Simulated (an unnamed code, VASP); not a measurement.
# HfO2 in two plane-wave programs

Wanted: the spread between two codes on one cell, functional and k mesh. The cell is taken from a series of runs on this material, whose earlier steps may have relaxed, scaled, displaced or heated it; both programs get it as it stands.

Calculated with the unnamed code; plane waves, with VASP 6.6.1 beside it; PBE.

## Step 1: Set-up

The cell holds 3 atoms: 1 Hf and 2 O. Cell: a = 3.274 Å, b = 3.274 Å, c = 28.700 Å, α = 90.0°, β = 90.0°, γ = 120.0°. Vacuum lies along c.

Structure file:

```cif
data_structure
_symmetry_space_group_name_H-M 'P 1'
_symmetry_Int_Tables_number 1
_cell_length_a 3.2741
_cell_length_b 3.2741
_cell_length_c 28.7000
_cell_angle_alpha 90.000
_cell_angle_beta 90.000
_cell_angle_gamma 120.000
_cell_volume 266.43
loop_
_atom_site_label
_atom_site_type_symbol
_atom_site_fract_x
_atom_site_fract_y
_atom_site_fract_z
_atom_site_occupancy
Hf1 Hf 0.33333 0.66667 0.34843 1
O2 O 0.66667 0.33333 0.38843 1
O3 O 0.66667 0.33333 0.30843 1
```

## Step 2: VASP: zone-centre phonons, PBE

Second derivatives magnify differences that forces hide, and they need a tight electronic threshold.

Lines of VASP's logs that name or quote its potential files are left out.

File INCAR:

```
SYSTEM = HfO2
PREC = Accurate
ENCUT = 600
EDIFF = 1E-08
NELM = 120
ISMEAR = 0
SIGMA = 0.01
LREAL = .FALSE.
ALGO = Normal
GGA = PE
NBANDS = 17
LASPH = .TRUE.
LORBIT = 11
LWAVE = .FALSE.
LCHARG = .FALSE.
ISIF = 2
LDIPOL = .TRUE.
IDIPOL = 3
DIPOL = 0.5 0.5 0.348
LVHAR = .TRUE.
IBRION = 8
GGA_COMPAT = .FALSE.
EFERMI = MIDGAP
NELMDL = -8
KPAR = 2
```

File POSCAR:

```
HfO2
1.0
    3.2740523430      0.0000000000      0.0000000000
   -1.6370261715      2.8354125023      0.0000000000
    0.0000000000      0.0000000000     28.7000000000
Hf O
1 2
Direct
    0.3333333333      0.6666666667      0.3484320557
    0.6666666666      0.3333333334      0.3884323138
    0.6666666666      0.3333333334      0.3084317976
```

File KPOINTS:

```
Automatic mesh
0
Gamma
12 12 1
0 0 0
```

PAW data sets: Hf_pv and O (PBE family, release 64).

Started as:

```sh
$ mpirun -np 2 vasp_std
```

Numbers of over 12 decimals in the logs are rounded to 6 here.

What it wrote:

```text
[banner, memory and clock lines left out]
running    2 mpi-ranks, on    1 nodes
 distrk:  each k-point on    1 cores,    2 groups
 distr:  one band on    1 cores,    1 groups

 POSCAR found type information on POSCAR HfO
 POSCAR found :  2 types and       3 ions
 LDA part: xc-table for (Slater+PW92), standard interpolation
 POSCAR, INCAR and KPOINTS ok, starting setup
 FFT: planning ... GRIDC
 FFT: planning ... GRID_SOFT
 FFT: planning ... GRID
 WAVECAR not read
 entering main loop
       N       E                     dE             d eps       ncg     rms          rms(c)
DAV:   1     0.148377178785E+03    0.14838E+03   -0.10529E+04   798   0.105E+03
DAV:   2    -0.104905698734E+02   -0.15887E+03   -0.15316E+03   903   0.215E+02
DAV:   3    -0.335996488857E+02   -0.23109E+02   -0.23025E+02   817   0.845E+01
DAV:   4    -0.339915057366E+02   -0.39186E+00   -0.39022E+00   986   0.124E+01
DAV:   5    -0.339954210930E+02   -0.39154E-02   -0.39097E-02   860   0.117E+00
DAV:   6    -0.339955055964E+02   -0.84503E-04   -0.84463E-04   970   0.167E-01
DAV:   7    -0.339955087480E+02   -0.31515E-05   -0.31504E-05   884   0.285E-02
DAV:   8    -0.339955088875E+02   -0.13959E-06   -0.13952E-06   980   0.573E-03    0.397E+01
DAV:   9    -0.281670272652E+02    0.58285E+01   -0.29080E+01   745   0.352E+01    0.394E+01
DAV:  10    -0.279397847222E+02    0.22724E+00   -0.15890E+00   776   0.848E+00    0.331E+01
DAV:  11    -0.278893667816E+02    0.50418E-01   -0.11528E+00   824   0.906E+00    0.194E+01
DAV:  12    -0.278115166831E+02    0.77850E-01   -0.16641E-01   789   0.333E+00    0.448E-01
DAV:  13    -0.278118265119E+02   -0.30983E-03   -0.83329E-03   892   0.615E-01    0.994E-01
DAV:  14    -0.278115898135E+02    0.23670E-03   -0.71514E-04   858   0.171E-01    0.471E-01
[...]
DAV:  23    -0.278117471304E+02   -0.47051E-05   -0.13521E-07   715   0.943E-04    0.181E-03
DAV:  24    -0.278117482240E+02   -0.10936E-05   -0.17730E-08   705   0.492E-04    0.227E-04
DAV:  25    -0.278117491821E+02   -0.95807E-06   -0.22458E-08   697   0.363E-04    0.661E-05
DAV:  26    -0.278117495339E+02   -0.35183E-06   -0.48844E-09   702   0.171E-04    0.285E-05
DAV:  27    -0.278117497856E+02   -0.25176E-06   -0.42281E-09   667   0.167E-04    0.437E-05
DAV:  28    -0.278117498218E+02   -0.36199E-07    0.88185E-11   596   0.680E-05    0.441E-05
DAV:  29    -0.278117498369E+02   -0.15026E-07    0.43994E-10   484   0.444E-05    0.130E-05
DAV:  30    -0.278117498413E+02   -0.43931E-08    0.51831E-10   465   0.204E-05
   1 F= -.27811750E+02 E0= -.27811750E+02  d E =0.000000E+00
 Linear response reoptimize wavefunctions to high precision
DAV:   1    -0.278117498461E+02   -0.48688E-08    0.54363E-10   583   0.249E-05
DAV:   2    -0.278117498461E+02    0.27285E-10    0.54943E-10   418   0.358E-06
 Linear response DOF=           4
 Linear response progress:
  Degree of freedom:   1/  4
       N       E                     dE             d eps       ncg     rms          rms(c)
RMM:   1    -0.220592411147E+00   -0.22059E+00    0.26580E+00  2906   0.103E+01
RMM:   2    -0.216394497944E+00    0.41979E-02   -0.27833E-02  3871   0.118E+00    0.876E-01
RMM:   3    -0.215707830809E+00    0.68667E-03   -0.93134E-04  4752   0.178E-01    0.491E-01
RMM:   4    -0.214950283937E+00    0.75755E-03   -0.21323E-04  5312   0.945E-02    0.184E-01
RMM:   5    -0.214655915139E+00    0.29437E-03   -0.22632E-04  5248   0.361E-02    0.229E-02
RMM:   6    -0.214657987142E+00   -0.20720E-05   -0.32544E-05  5394   0.118E-02    0.218E-02
RMM:   7    -0.214657995465E+00   -0.83226E-08   -0.44597E-05  5978   0.323E-03    0.203E-02
RMM:   8    -0.214644712926E+00    0.13283E-04   -0.25400E-06  5237   0.213E-03    0.280E-03
RMM:   9    -0.214644158298E+00    0.55463E-06   -0.63480E-06  5370   0.861E-04    0.421E-03
RMM:  10    -0.214643657629E+00    0.50067E-06   -0.42777E-06  6120   0.339E-04    0.140E-03
RMM:  11    -0.214643110200E+00    0.54743E-06   -0.15185E-06  5665   0.162E-04    0.553E-04
RMM:  12    -0.214643145186E+00   -0.34986E-07   -0.85691E-07  5744   0.886E-05    0.350E-04
RMM:  13    -0.214643227440E+00   -0.82254E-07   -0.40682E-07  5560   0.630E-05    0.138E-05
RMM:  14    -0.214643257362E+00   -0.29923E-07   -0.24216E-07  5697   0.451E-05    0.115E-04
RMM:  15    -0.214643255014E+00    0.23483E-08   -0.14080E-07  5170   0.372E-05    0.686E-05
RMM:  16    -0.214643241501E+00    0.13514E-07   -0.72098E-08  4651   0.337E-05    0.146E-05
RMM:  17    -0.214643242077E+00   -0.57646E-09   -0.72619E-08  3857   0.317E-05    0.799E-06
 first order change of Fermi-energy  -0.71090E-04
 force on displaced ion       1 direction 1 :  -7.695   0.000   0.000
 Linear response progress:
  Degree of freedom:   2/  4
       N       E                     dE             d eps       ncg     rms          rms(c)
RMM:   1    -0.293869450151E+00   -0.29387E+00    0.20748E+00   893   0.903E+00
RMM:   2    -0.294357717984E+00   -0.48827E-03   -0.33122E-02  1010   0.123E+00    0.443E-01
RMM:   3    -0.286940179322E+00    0.74175E-02   -0.21653E-02  1113   0.719E-01    0.519E-01
RMM:   4    -0.282855973301E+00    0.40842E-02   -0.43740E-03  1056   0.386E-01    0.248E-01
RMM:   5    -0.281651538335E+00    0.12044E-02   -0.15437E-03  1228   0.212E-01    0.196E-01
RMM:   6    -0.281543091322E+00    0.10845E-03   -0.35321E-03  1296   0.288E-01    0.247E-02
RMM:   7    -0.281611161079E+00   -0.68070E-04   -0.10789E-04  1297   0.519E-02    0.227E-02
RMM:   8    -0.281808346809E+00   -0.19719E-03   -0.30115E-05  1247   0.278E-02    0.104E-02
RMM:   9    -0.281923754747E+00   -0.11541E-03   -0.19764E-05  1183   0.146E-02    0.682E-03
RMM:  10    -0.281970219172E+00   -0.46464E-04   -0.75320E-06  1277   0.968E-03    0.244E-03
RMM:  11    -0.282039635185E+00   -0.69416E-04   -0.16787E-05  1222   0.837E-03    0.828E-04
RMM:  12    -0.282064484430E+00   -0.24849E-04   -0.90973E-06  1265   0.389E-03    0.930E-04
RMM:  13    -0.282065775478E+00   -0.12910E-05   -0.47343E-06  1259   0.223E-03    0.579E-04
RMM:  14    -0.282062730738E+00    0.30447E-05   -0.46729E-06  1235   0.158E-03    0.281E-04
[...]
RMM:  21    -0.282041292060E+00    0.31558E-07   -0.89608E-08  1232   0.787E-05    0.101E-05
RMM:  22    -0.282041304020E+00   -0.11960E-07   -0.36288E-08  1250   0.560E-05    0.358E-06
RMM:  23    -0.282041359996E+00   -0.55976E-07   -0.11896E-07  1247   0.518E-05    0.525E-06
RMM:  24    -0.282041418278E+00   -0.58282E-07   -0.67779E-08  1176   0.499E-05    0.316E-06
RMM:  25    -0.282041467449E+00   -0.49172E-07   -0.10960E-07  1175   0.478E-05    0.141E-06
RMM:  26    -0.282041515904E+00   -0.48455E-07   -0.69239E-08  1089   0.482E-05    0.480E-07
RMM:  27    -0.282041521511E+00   -0.56063E-08   -0.10078E-07   921   0.467E-05    0.281E-07
RMM:  28    -0.282041523766E+00   -0.22551E-08   -0.67809E-08   919   0.466E-05    0.140E-07
 first order change of Fermi-energy   0.80727E-01
 force on displaced ion       1 direction 3 :   0.000  -0.000 -27.243
 Linear response progress:
  Degree of freedom:   3/  4
       N       E                     dE             d eps       ncg     rms          rms(c)
RMM:   1    -0.361553986348E+00   -0.36155E+00    0.30575E-01  5732   0.377E+00
RMM:   2    -0.358062946154E+00    0.34910E-02   -0.79928E-03  3779   0.593E-01    0.496E-01
RMM:   3    -0.359235447472E+00   -0.11725E-02   -0.75118E-04  3910   0.173E-01    0.302E-01
RMM:   4    -0.361397916071E+00   -0.21625E-02   -0.67494E-04  3665   0.178E-01    0.287E-02
RMM:   5    -0.361050841504E+00    0.34707E-03   -0.44372E-05  4108   0.364E-02    0.198E-02
RMM:   6    -0.360954440932E+00    0.96401E-04   -0.37710E-06  4339   0.123E-02    0.945E-03
RMM:   7    -0.360960442371E+00   -0.60014E-05   -0.16712E-07  4415   0.347E-03    0.507E-03
RMM:   8    -0.360958954975E+00    0.14874E-05    0.66575E-07  4735   0.116E-03    0.317E-03
RMM:   9    -0.360962704929E+00   -0.37500E-05    0.73246E-07  4557   0.769E-04    0.127E-03
RMM:  10    -0.360965206808E+00   -0.25019E-05    0.23305E-07  4600   0.592E-04    0.116E-04
RMM:  11    -0.360963981261E+00    0.12255E-05    0.20901E-07  4421   0.193E-04    0.498E-05
RMM:  12    -0.360964115490E+00   -0.13423E-06   -0.11855E-07  4883   0.103E-04    0.258E-05
RMM:  13    -0.360964219417E+00   -0.10393E-06   -0.25411E-09  4930   0.801E-05    0.180E-05
RMM:  14    -0.360964236656E+00   -0.17239E-07   -0.35370E-08  4725   0.702E-05    0.695E-06
RMM:  15    -0.360964228973E+00    0.76835E-08   -0.24087E-08  4343   0.679E-05    0.523E-06
 first order change of Fermi-energy  -0.11024E-03
 force on displaced ion       2 direction 1 :   0.769   0.004   0.002
 Linear response progress:
  Degree of freedom:   4/  4
       N       E                     dE             d eps       ncg     rms          rms(c)
RMM:   1    -0.409074757737E+00   -0.40907E+00    0.22317E-01  1531   0.388E+00
RMM:   2    -0.387179259329E+00    0.21895E-01   -0.11610E-02  1041   0.719E-01    0.561E-01
RMM:   3    -0.387657914494E+00   -0.47866E-03   -0.63601E-03   968   0.431E-01    0.380E-01
RMM:   4    -0.387537920967E+00    0.11999E-03   -0.24912E-03   975   0.275E-01    0.238E-01
RMM:   5    -0.388195084913E+00   -0.65716E-03   -0.41034E-04  1018   0.118E-01    0.355E-02
RMM:   6    -0.388099959178E+00    0.95126E-04   -0.25371E-05  1014   0.290E-02    0.285E-02
RMM:   7    -0.388120561956E+00   -0.20603E-04   -0.46909E-06  1081   0.142E-02    0.933E-03
RMM:   8    -0.388138781175E+00   -0.18219E-04   -0.52100E-07  1116   0.383E-03    0.273E-03
RMM:   9    -0.388149560358E+00   -0.10779E-04   -0.35030E-07  1079   0.224E-03    0.138E-03
RMM:  10    -0.388164593772E+00   -0.15033E-04   -0.64833E-07  1174   0.224E-03    0.742E-04
RMM:  11    -0.388175230390E+00   -0.10637E-04   -0.47909E-07  1149   0.168E-03    0.764E-04
RMM:  12    -0.388175852628E+00   -0.62224E-06   -0.77076E-07  1238   0.133E-03    0.239E-04
RMM:  13    -0.388174157237E+00    0.16954E-05   -0.12952E-06  1232   0.653E-04    0.266E-04
RMM:  14    -0.388170783588E+00    0.33736E-05   -0.10110E-07  1238   0.463E-04    0.349E-05
RMM:  15    -0.388169920788E+00    0.86280E-06   -0.27505E-07  1214   0.166E-04    0.284E-05
RMM:  16    -0.388168295480E+00    0.16253E-05   -0.77335E-08  1219   0.191E-04    0.375E-05
RMM:  17    -0.388167815065E+00    0.48042E-06   -0.38542E-08  1197   0.104E-04    0.850E-06
RMM:  18    -0.388167448301E+00    0.36676E-06    0.79546E-08  1176   0.947E-05    0.524E-06
RMM:  19    -0.388167353385E+00    0.94916E-07    0.51452E-08  1151   0.859E-05    0.513E-06
RMM:  20    -0.388167373500E+00   -0.20115E-07    0.62020E-08  1089   0.644E-05    0.126E-06
RMM:  21    -0.388167426126E+00   -0.52626E-07    0.79222E-08  1065   0.551E-05    0.126E-06
RMM:  22    -0.388167447307E+00   -0.21181E-07    0.86221E-08   993   0.465E-05    0.443E-07
RMM:  23    -0.388167480227E+00   -0.32920E-07    0.98306E-08  1016   0.465E-05    0.303E-07
RMM:  24    -0.388167484063E+00   -0.38358E-08    0.97357E-08   844   0.438E-05    0.120E-07
 first order change of Fermi-energy  -0.21069E+01
 force on displaced ion       2 direction 3 :   0.000   0.000 -17.325
 Linear response finished
```

From OUTCAR (step 2):

```text
ion  position               nearest neighbor table
   1  0.333  0.667  0.348-   2 2.21   3 2.21   2 2.21   3 2.21   2 2.21   3 2.21
   2  0.667  0.333  0.388-   1 2.21   1 2.21   1 2.21
   3  0.667  0.333  0.308-   1 2.21   1 2.21   1 2.21

  LATTYP: Found a hexagonal cell.
 ALAT       =     3.2740523430
 C/A-ratio  =     8.7658952861

 Subroutine GETGRP returns: Found 12 space group operations
 (whereof  6 operations were pure point group operations)

The static configuration has the point symmetry C_3v.
 The point group associated with its full space group is D_3h.

 Found     19 irreducible k-points:

   k-points           NKPTS =     19   k-points in BZ     NKDIM =     19   number of bands    NBANDS=     17

   dimension x,y,z NGX =    28 NGY =   28 NGZ =  240
   dimension x,y,z NGXF=    56 NGYF=   56 NGZF=  480

   ENCUT  =  600.0 eV  44.10 Ry    6.64 a.u.   6.54  6.54 57.32*2*pi/ulx,y,z

   NELECT =      22.0000    total number of electrons

 k-points in reciprocal lattice and weights: Automatic mesh
   0.00000000  0.00000000  0.00000000       0.007
   0.08333333 -0.00000000  0.00000000       0.042
   0.16666667 -0.00000000  0.00000000       0.042
   0.25000000 -0.00000000  0.00000000       0.042
   0.33333333 -0.00000000  0.00000000       0.042
   0.41666667 -0.00000000  0.00000000       0.042
   0.50000000 -0.00000000  0.00000000       0.021
   0.08333333  0.08333333  0.00000000       0.042
   0.16666667  0.08333333  0.00000000       0.083
[...]
0.33333333  0.25000000  0.00000000       0.083
   0.33333333  0.33333333  0.00000000       0.014

 dipolmoment           0.000000      0.000000     -0.000000 electrons x Angstroem

 average (electrostatic) potential at core
       1 -48.6395       2 -80.1415       3 -80.1415

  Total       -6.3866121     -6.3866121     -0.3807483      0.0000000      0.0000000     -0.0000000
  in kB      -38.4058478    -38.4058478     -2.2896272      0.0000000      0.0000000     -0.0000000
  external PRESSURE =     -26.3671076 kB  Pullay stress =       0.0000000 kB

  energy-cutoff  :      600.00
  volume of cell :      266.43
      direct lattice vectors                 reciprocal lattice vectors
     3.274052343  0.000000000  0.000000000     0.305431892  0.176341185  0.000000000
    -1.637026172  2.835412502  0.000000000     0.000000000  0.352682370  0.000000000
     0.000000000  0.000000000 28.700000000     0.000000000  0.000000000  0.034843206

 POSITION                                       TOTAL-FORCE (eV/Angst)
 -----------------------------------------------------------------------------------
     -0.00000      1.89028     10.00000        -0.000000      0.000000      0.000000
      1.63703      0.94514     11.14801         0.000000     -0.000000     -0.130489
      1.63703      0.94514      8.85199         0.000000     -0.000000      0.130489
 -----------------------------------------------------------------------------------
    total drift:                                0.000001     -0.000000     -0.000021

 Eigenvectors and eigenvalues of the dynamical matrix
 ----------------------------------------------------

   1 f  =   20.122909 THz   126.435966 2PiTHz  671.227994 cm-1    83.221627 meV
             X         Y         Z           dx          dy          dz
     -0.000000  1.890275 10.000000    -0.000000   -0.000000    0.000000
      1.637026  0.945138 11.148007     0.000000    0.000000   -0.707107
      1.637026  0.945138  8.851993     0.000000    0.000000    0.707107

   2 f  =   12.789178 THz    80.356776 2PiTHz  426.601062 cm-1    52.891767 meV
             X         Y         Z           dx          dy          dz
     -0.000000  1.890275 10.000000    -0.000000   -0.000000    0.486848
      1.637026  0.945138 11.148007     0.000000    0.000000   -0.617648
      1.637026  0.945138  8.851993     0.000000    0.000000   -0.617648

   3 f  =    8.311637 THz    52.223555 2PiTHz  277.246364 cm-1    34.374153 meV
             X         Y         Z           dx          dy          dz
     -0.000000  1.890275 10.000000     0.390536    0.000001   -0.000000
      1.637026  0.945138 11.148007    -0.650954   -0.000001    0.000000
      1.637026  0.945138  8.851993    -0.650954   -0.000001   -0.000000

   4 f  =    8.311637 THz    52.223555 2PiTHz  277.246364 cm-1    34.374153 meV
             X         Y         Z           dx          dy          dz
     -0.000000  1.890275 10.000000    -0.000001    0.390536    0.000000
      1.637026  0.945138 11.148007     0.000001   -0.650954   -0.000000
      1.637026  0.945138  8.851993     0.000001   -0.650954   -0.000000

   5 f/i=    0.005692 THz     0.035766 2PiTHz    0.189878 cm-1     0.023542 meV
             X         Y         Z           dx          dy          dz
     -0.000000  1.890275 10.000000    -0.217165   -0.894607   -0.000000
      1.637026  0.945138 11.148007    -0.065144   -0.268357   -0.000000
      1.637026  0.945138  8.851993    -0.065144   -0.268357   -0.000000

   6 f/i=    0.005692 THz     0.035766 2PiTHz    0.189878 cm-1     0.023542 meV
             X         Y         Z           dx          dy          dz
     -0.000000  1.890275 10.000000     0.894607   -0.217165    0.000000
      1.637026  0.945138 11.148007     0.268357   -0.065144    0.000000
      1.637026  0.945138  8.851993     0.268357   -0.065144    0.000000

   7 f/i=    1.385970 THz     8.708307 2PiTHz   46.230988 cm-1     5.731909 meV
             X         Y         Z           dx          dy          dz
     -0.000000  1.890275 10.000000     0.000000   -0.000000   -0.873486
      1.637026  0.945138 11.148007     0.000000   -0.000000   -0.344254
      1.637026  0.945138  8.851993     0.000000   -0.000000   -0.344254

   8 f/i=    9.057363 THz    56.909089 2PiTHz  302.121104 cm-1    37.458226 meV
             X         Y         Z           dx          dy          dz
     -0.000000  1.890275 10.000000    -0.000000    0.000000   -0.000000
      1.637026  0.945138 11.148007    -0.000005   -0.707107   -0.000000
      1.637026  0.945138  8.851993     0.000005    0.707107    0.000000

   9 f/i=    9.057363 THz    56.909089 2PiTHz  302.121104 cm-1    37.458226 meV
             X         Y         Z           dx          dy          dz
     -0.000000  1.890275 10.000000    -0.000000   -0.000000   -0.000000
      1.637026  0.945138 11.148007     0.707107   -0.000005    0.000000
      1.637026  0.945138  8.851993    -0.707107    0.000005    0.000000

 ELASTIC MODULI CONTR FROM IONIC RELAXATION (kBar)
 Direction    XX          YY          ZZ          XY          YZ          ZX
 --------------------------------------------------------------------------------
 XX         -21.3674     13.0472    -42.1440     -0.0000      0.0000     -0.0000
 YY          13.0472    -21.3674    -42.1440      0.0000     -0.0000     -0.0000
 ZZ         -42.1440    -42.1440   -426.9415      0.0000      0.0000     -0.0000
 XY          -0.0000      0.0000      0.0000    -17.2073      0.0000     -0.0000
 YZ           0.0000     -0.0000      0.0000      0.0000     -0.0000     -0.0000
 ZX          -0.0000     -0.0000     -0.0000     -0.0000     -0.0000     -0.0000
 --------------------------------------------------------------------------------

 vacuum level on the upper side and lower side of the slab         1.554         1.554
```

The gap is read on the k-mesh alone, so it is an upper bound where the band edges lie off the mesh. Energies printed during the response cycles are not total energies of the cell. Harder data sets than Hf_pv exist (the GW ones), and pressures, volumes and forces can shift noticeably with them.

## Rerun: the dipole correction in a response run

The input of VASP's phonon run in step 2 combines linear response (IBRION = 8) with the dipole correction (LDIPOL). VASP doesn't warn of that, but in this version the combination can spoil the modes that move atoms along the normal. The modes show it: a free slab can be moved in any direction at no cost, so three of them must be zero, yet only two lie within 10 cm⁻¹ of zero.

The rerun leaves the dipole correction out. Changes to INCAR:

```diff
-LDIPOL = .TRUE.
-IDIPOL = 3
-DIPOL = 0.5 0.5 0.348
-LVHAR = .TRUE.
-KPAR = 2
+KPAR = 8
```

KPAR shares the k points among the ranks. The runs side by side:

| run | LDIPOL |
| --- | --- |
| first run | on |
| rerun | off |
| finite displacements | on |

The modes in cm⁻¹, with imaginary ones negative and each column sorted, so that a row need not be the same vibration throughout:

| no. | first run | rerun | finite displacements |
| --- | --- | --- | --- |
| 1 | -302.1 | -302.1 | -301.9 |
| 2 | -302.1 | -302.1 | -301.9 |
| 3 | -46.2 | -0.2 | -0.1 |
| 4 | -0.2 | -0.2 | -0.1 |
| 5 | -0.2 | -0.1 | 0.0 |
| 6 | 277.2 | 277.2 | 277.6 |
| 7 | 277.2 | 277.2 | 277.6 |
| 8 | 426.6 | 466.5 | 472.3 |
| 9 | 671.2 | 670.7 | 670.9 |

Finite displacements (IBRION = 6) are an independent check, and do work with the dipole correction. Row by row, the rerun and that check differ by at most 5.9 cm⁻¹. Differences are taken before rounding. The first run was on 2 MPI ranks of AMD EPYC 7R43 (Zen 3), shared host. The new runs used another build of VASP 6.6.1, on 8 MPI ranks of AMD EPYC (Zen 5) in a virtual machine, shared host.

Row by row, the first run and the rerun differ most at no. 3 (-46.2 against -0.2 cm⁻¹) and no. 8 (426.6 against 466.5 cm⁻¹). The new values replace the first ones. The other numbers above are still those of the first settings.

(Part 1 of 2 ends here.)

[Lines on the potential files, build, host, timing and source positions are cut from VASP's logs without a mark.]

[Logs are printed without paths, hosts, clocks, repeated set-up lines and the standing remarks that a program may print on its own settings, such as how far it seeks lower states.]

[Hosts, paths, dates, database ids (printed as entryN), source tags and the programs' standing remarks are cut or masked in the printed files.]

[VASP runs that did not converge can be left out without a line of their own.]
